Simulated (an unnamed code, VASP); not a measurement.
# SnTeSe in two plane-wave programs, part 2 of 2

One calculation is typed for both programs; each brings its own data sets. How far apart do they land? The cell is taken from a series of runs on this material, whose earlier steps may have relaxed, scaled, displaced or heated it; both programs get it as it stands.

VASP 6.6.1 and the unnamed code.

So far: The starting structure; VASP: zone-centre phonons, PBE.

## (3) the unnamed code: zone-centre phonons, PBE

Level of this step: the unnamed code beside VASP: Kohn-Sham DFT, plane waves, PBE (unnamed code).

The unnamed code runs on its PAW soft_1 files.

The same cell, functional, mesh and smearing now go to the unnamed code, which takes its cutoff from its data sets.

input.yaml reads:

```yaml
crystal:
  lattice:
    - [3.9926122787, 0.0, 0.0]
    - [-1.9963061393, 3.4922806974, 0.0]
    - [0.0, 0.0, 30.0]
  atoms:
    - { symbol: Sn, position: [-0.0006560201, -0.0013120402, 0.3352225151] }
    - { symbol: Se, position: [0.3328787788, 0.6657575577, 0.3871064372] }
    - { symbol: Te, position: [0.6677772413, 0.3355544825, 0.2743377142] }
  periodic: [true, true, false]
kpoints:
  mp_grid: { grid: [12, 12, 1] }
hamiltonian:
  xc: pbe
  pseudopotentials: { kind: paw, paw: { folder: soft_1 } }
scf:
  occupations: { method: methfessel_paxton, width: 0.2 }
output:
  eigenvalues: true
phonons:
  method: dfpt
```

The run is started by

```console
> dft run input.yaml --threads 8 --pin off --max-ram 16384MiB --backend cpu --events-out ev --progress --plain --runs-dir out
```

Numbers of over 12 decimals in the logs are rounded to 6 here.

The program printed:

```text
zone centre: on kpoints.mp_grid the ground state, and the responses unless they are solved on pairs of k-points, stand on 43 of the mesh's 144 k-points, reduced under 2 symmetry operations, with k and −k counted as one. Each operation leaves every solved displacement unchanged or reverses it
Engine: dft, x86_64-unknown-linux-gnu
Pseudopotentials: kind: paw
Pseudopotential: Sn, paw, valence charge 14, recommended cutoff 420 eV (normal), soft_1/Sn.paw
Pseudopotential: Se, paw, valence charge 16, recommended cutoff 420 eV (normal), soft_1/Se.paw
Pseudopotential: Te, paw, valence charge 16, recommended cutoff 420 eV (normal), soft_1/Te.paw
Functional definition: PBE
  parameter kappa = 0.804
  parameter beta = 0.066725
  exchange = pbe_x(kappa = kappa, mu = beta*pi^2/3)
  correlation = pbe_c(beta = beta)
Crystal: 3 atoms, lattice volume = 418.300 Å³
Basis set: ecut = 420 eV, 8233 PW (Γ), exchange–correlation on 54×54×432 points (8 copies of the dense FFT grid, shifted against one another)
Bands: 28, of which v1, the nominal top of the filled ones, is band 23 counted from 1 (22 counted from 0)
Symmetry: 2 space group operations
k-points: 43 of 144 (time reversal used)
Non-local potential: Sn, projectors of the file, l = 0: 2, l = 1: 2, l = 2: 2, l = 3: 1
Non-local potential: Se, projectors of the file, l = 0: 2, l = 1: 2, l = 2: 3, l = 3: 1
Non-local potential: Te, projectors of the file, l = 0: 2, l = 1: 2, l = 2: 2, l = 3: 1
PAW form: soft (Blöchl's): semilocal exchange-correlation on the pseudo side does not see the compensation charge
PAW one-centre angular grid: Sn, 590 points (default); XC on 64 Gauss nodes
PAW one-centre angular grid: Se, 590 points (default); XC on 64 Gauss nodes
PAW one-centre angular grid: Te, 590 points (default); XC on 64 Gauss nodes
Initial density: superposition of atomic densities (neutral atoms: chi_scale 0, normalization atom)
Initial wavefunctions: pseudopotential atomic-orbital guess
Functional: x = pbe(κ = 0.804, μ = 0.219515), c = pbe(β = 0.066725)
iter 1 solved again at ethr=1.92e-3 eV; its pass at ethr=3.10e-3 eV (dr2=8.83e-1 eV) is discarded
SCF iter   1: F=—  HF=-18474.147750 eV  |F-HF|=—  |Δ(HF+E_count)|=         —  Δρ=1.11e-2  dr2=8.95e-1  ethr=1.92e-3  ⟨swp⟩=1.1  Hψ=9503  notcnv=0
preconditioner: auto → LDOS  [metal: Δε(μ)=0.024 eV  Ē_g=8.967 eV  σ=0.200 eV  W_gap=0.10  n_scr=48 (ndim 8)  ℏωp=7.3 eV  f_vac=0.754  D(μ)=0.97/eV (n_scr^D=6)  β→1.0]
SCF iter   2: F=—  HF=-18474.075468 eV  |F-HF|=—  |Δ(HF+E_count)|=   7.23e-2  S|Δr|=    0.00e0  Δρ=6.80e-3  dr2=8.94e-1  ethr=1.92e-3  ⟨swp⟩=4.1  Hψ=3083  notcnv=0  defer=9
SCF iter   3: F=—  HF=-18473.957766 eV  |F-HF|=—  |Δ(HF+E_count)|=   1.18e-1  S|Δr|=    0.00e0  Δρ=1.34e-3  dr2=3.07e-2  ethr=1.92e-3  ⟨swp⟩=2.8  Hψ=2094  notcnv=0  defer=11
SCF iter   4: F=—  HF=-18473.955674 eV  |F-HF|=—  |Δ(HF+E_count)|=   2.09e-3  S|Δr|=    0.00e0  Δρ=5.05e-4  dr2=3.06e-3  ethr=6.68e-5  ⟨swp⟩=3.3  Hψ=2345  notcnv=0  defer=11
SCF iter   5: F=—  HF=-18473.955162 eV  |F-HF|=—  |Δ(HF+E_count)|=   5.11e-4  S|Δr|=    0.00e0  Δρ=1.16e-4  dr2=1.35e-4  ethr=6.65e-6  ⟨swp⟩=2.7  Hψ=1873  notcnv=0  defer=11
SCF iter   6: F=—  HF=-18473.955203 eV  |F-HF|=—  |Δ(HF+E_count)|=   4.04e-5  S|Δr|=    0.00e0  Δρ=3.74e-5  dr2=1.28e-5  ethr=2.93e-7  ⟨swp⟩=3.5  Hψ=2595  notcnv=0  defer=11
SCF iter   7: F=—  HF=-18473.955205 eV  |F-HF|=—  |Δ(HF+E_count)|=   1.69e-6  S|Δr|=    0.00e0  Δρ=1.06e-5  dr2=5.06e-7  ethr=2.78e-8  ⟨swp⟩=3.6  Hψ=2329  notcnv=0  defer=11
SCF iter   8: F=—  HF=-18473.955254 eV  |F-HF|=—  |Δ(HF+E_count)|=   4.90e-5  S|Δr|=    0.00e0  Δρ=2.63e-6  dr2=4.10e-8  ethr=1.10e-9  ⟨swp⟩=3.1  Hψ=2277  notcnv=0  defer=11
SCF iter   9: F=—  HF=-18473.955254 eV  |F-HF|=—  |Δ(HF+E_count)|=   3.32e-8  S|Δr|=    0.00e0  Δρ=8.86e-7  dr2=3.05e-9  ethr=8.91e-11  ⟨swp⟩=3.4  Hψ=2550  notcnv=0  defer=11
SCF iter  10: F=—  HF=-18473.955254 eV  |F-HF|=—  |Δ(HF+E_count)|=   3.44e-8  S|Δr|=    0.00e0  Δρ=2.13e-7  dr2=1.53e-10  ethr=6.63e-12  ⟨swp⟩=3.9  Hψ=2837  notcnv=0  defer=11
SCF iter  11: F=-18473.955254 eV  HF=-18473.955254 eV  |F-HF|=3.71e-10  |Δ(HF+E_count)|=   5.63e-9  S|Δr|=    0.00e0  Δρ=4.12e-8  dr2=9.44e-12  ethr=1.00e-12  ⟨swp⟩=14.6  Hψ=9210  notcnv=0
SCF 1 converged in 11 iterations: F = -18473.955254 eV  dr2 = 9.44e-12
  greatest PAW one-centre occupation: 1.000 electrons in one spin orbital (limit 2), on the Se atom at site 1 (counted from 0), in its partial waves of l = 2
DFPT response loops at Γ: preconditioner auto → none (partly filled bands, converged f_vac=0.759); β = 0.50; Broyden in place of MSR1
SCF converged after 11 iterations
Stability not checked: this state was not tested for a lower state beside it, because cold or Methfessel-Paxton smearing, or corrected tetrahedra, fill the levels in a way that the test cannot read (fill_not_monotonic; see scf.lower_state_search)
Free energy (F): -18473.955254 eV
Harris-Foulkes:  -18473.955254 eV  (|F-HF|=3.71e-10)
Internal energy: -18473.954030 eV  (E = F + TS)
E sigma→0 (E₀):  -18473.954948 eV
Entropy (-TS):   -0.001224 eV (-0.408 meV/atom)
Fermi energy:    -5.269234 eV
--- Per-component energies (eV) ---
  E_band       = -1375.015293
  E_kinetic    = 449.030178
  E_local      = -84817.626417  (includes V_loc(G=0)·N_el)
  E_nonlocal   = -143.392712
  E_hartree    = 42158.720402
  E_xc         = -331.548145
  E_vxc        = -270.093498  (∫ρ·V_xc dr)
  E_paw        = -11172.473595  (= ΣΔE_a)
  E_vpaw       = -910.373529  (= ΣTr[D̂ρ^β])
  E_aug_tail   = 0.000029  (compensation charges beyond the density's cutoff)
  E_ewald      = 35383.336230
  E_smearing   = -0.001224  (= −TS)
  E_closure    = 0.000000  (closes the sum)
  Σ components = -18473.955254   (vs F -18473.955254, Δ=0.00e0)
--- Band table (eV; the first three rows and the last of 43) ---
  k-point 0: bands = [... 19 lower, -6.4595, -6.4260, -5.2675, -5.1889, -4.6413, -2.6052, -1.7422 (-1.7422°), -1.6894, ... 1 higher]
  k-point 1: bands = [... 19 lower, -6.7962, -6.5540, -5.7777, -5.2266, -4.2529, -2.2569, -1.7819 (-1.7819°), -1.5420, ... 1 higher]
  k-point 2: bands = [... 19 lower, -6.8580, -6.8527, -6.5148, -5.3399, -3.9734, -2.2656, -1.1968 (-1.1967°), -1.1003, ... 1 higher]
  k-point 42: bands = [... 19 lower, -8.8108, -7.9890, -6.8685, -6.1717, -4.3199, -1.5623, -0.7423, -0.3066, ... 1 higher]
  ° read free of the cell's end (the report's vacuum.weakly_bound_levels)
--- Phonons (Γ-DFPT): 9 representative perturbations + reference, on 43 of 144 k-points (Σ response iterations 32) ---
  k mesh reduced under 2 symmetry operations, with k and −k counted as one. Each operation leaves every solved displacement unchanged or reverses it
  ASR residual: 2.051e-4 → 0.000e0 eV/Å²; symmetrization residual: 3.768e-5 eV/Å²
  ASR residual per site (eV/Å²): 2.05e-4 7.00e-5 1.21e-4
  Γ frequencies (cm⁻¹): 0.00 0.00 0.00 75.64 78.59 111.88 114.86 130.57 206.06
  non-analytic LO–TO correction: not included (Born effective charges unavailable; polar crystals: no LO–TO splitting at Γ)
```

Wall time 56 s (8 threads of AMD EPYC 7B13 (Zen 3), shared host); peak memory 2.3 GiB.

## (4) Side by side

Known differences besides the potentials themselves: the unnamed code cuts the interaction across the vacuum, VASP repeats the sheet with a dipole correction (LDIPOL); the data sets hold 46 valence electrons in the unnamed code (on its PAW soft_1 files) and 26 in VASP; the cutoff is 420 eV in the unnamed code and 500 eV in VASP. Total energies have different zeros and are not compared.

Compared:

```
                              quantity  unnamed  VASP  difference
frequency 1 of the sorted lists (cm⁻¹)     0.0  -43.0       +43.0
```

That frequency is where the two lists differ most. Here are all the zone-centre modes by rising frequency (cm⁻¹; imaginary ones negative). Three are rigid translations and should lie at zero:

```
program                                                      modes
 unnamed     0.0, 0.0, 0.0, 75.6, 78.6, 111.9, 114.9, 130.6, 206.1
   VASP  -43.0, -0.5, -0.5, 75.8, 78.6, 111.5, 114.6, 126.7, 201.1
```

Not compared: the zone-centre modes one by one (VASP has an acoustic mode far from zero). Where the cell holds vacuum, a pressure given here is an average over it and none of the material.

## (5) Results

```yaml
difference_in_frequency_1_of_the_sorted_lists_zone_centre_phonons_pbe: 43 cm⁻¹
```

What this shows: The difference in frequency 1 of the sorted lists is 43 cm⁻¹ (zone-centre phonons, PBE). The data sets hold unlike numbers of valence electrons (46 in the unnamed code and 26 in VASP), so part of the differences may come from the potentials. What causes the difference of the zone-centre phonons, PBE pair stays open here. How closely two codes agree says nothing of how well the functional describes the real material.

## Rerun: the dipole correction in a response run

The run discussed here is shown in an earlier part, not in this one.

The input of VASP's phonon run of SnTeSe at PBE combines linear response (IBRION = 8) with the dipole correction (LDIPOL). VASP doesn't warn of that, but in this version the combination can spoil the modes that move atoms along the normal. The modes show it: a free slab can be moved in any direction at no cost, so three of them must be zero, yet only two lie within 10 cm⁻¹ of zero.

The rerun leaves the dipole correction out. Changes to INCAR:

```diff
-LDIPOL = .TRUE.
-IDIPOL = 3
-DIPOL = 0.5 0.5 0.332
-LVHAR = .TRUE.
-KPAR = 2
+KPAR = 8
```

KPAR shares the k points among the ranks. The runs side by side:

| run | LDIPOL |
| --- | --- |
| first run | on |
| rerun | off |
| finite displacements | on |

The modes in cm⁻¹, with imaginary ones negative and each column sorted, so that a row need not be the same vibration throughout:

| no. | first run | rerun | finite displacements | unnamed code, unchanged |
| --- | --- | --- | --- | --- |
| 1 | -43.0 | -0.5 | -0.4 | 0.0 |
| 2 | -0.5 | -0.5 | -0.3 | 0.0 |
| 3 | -0.5 | -0.1 | 0.0 | 0.0 |
| 4 | 75.8 | 75.8 | 75.6 | 75.6 |
| 5 | 78.6 | 78.6 | 78.6 | 78.6 |
| 6 | 111.5 | 111.5 | 111.6 | 111.9 |
| 7 | 114.6 | 114.6 | 114.7 | 114.9 |
| 8 | 126.7 | 130.9 | 131.0 | 130.6 |
| 9 | 201.1 | 206.5 | 206.7 | 206.1 |

Finite displacements (IBRION = 6) are an independent check, and do work with the dipole correction. Row by row, the rerun and that check differ by at most 0.3 cm⁻¹. The first run was on 2 MPI ranks of Intel Xeon 6975P-C (Granite Rapids), shared host. The new runs used another build of VASP 6.6.1, on 8 MPI ranks of AMD EPYC (Zen 4) in a virtual machine, shared host.

Row by row, the first run and the rerun differ most at no. 1 (-43.0 against -0.5 cm⁻¹) and no. 9 (201.1 against 206.5 cm⁻¹). Row by row, the rerun and the unnamed code differ by at most 0.6 cm⁻¹. The new values replace the first ones. The other numbers above are still those of the first settings.

[Lines on the potential files, build, host, timing and source positions are cut from VASP's logs without a mark.]

[Logs are printed without paths, hosts, clocks, repeated set-up lines and the standing remarks that a program may print on its own settings, such as how far it seeks lower states.]

[Hosts, paths, dates, database ids (printed as entryN), source tags and the programs' standing remarks are cut or masked in the printed files.]

[VASP runs that did not converge can be left out without a line of their own.]
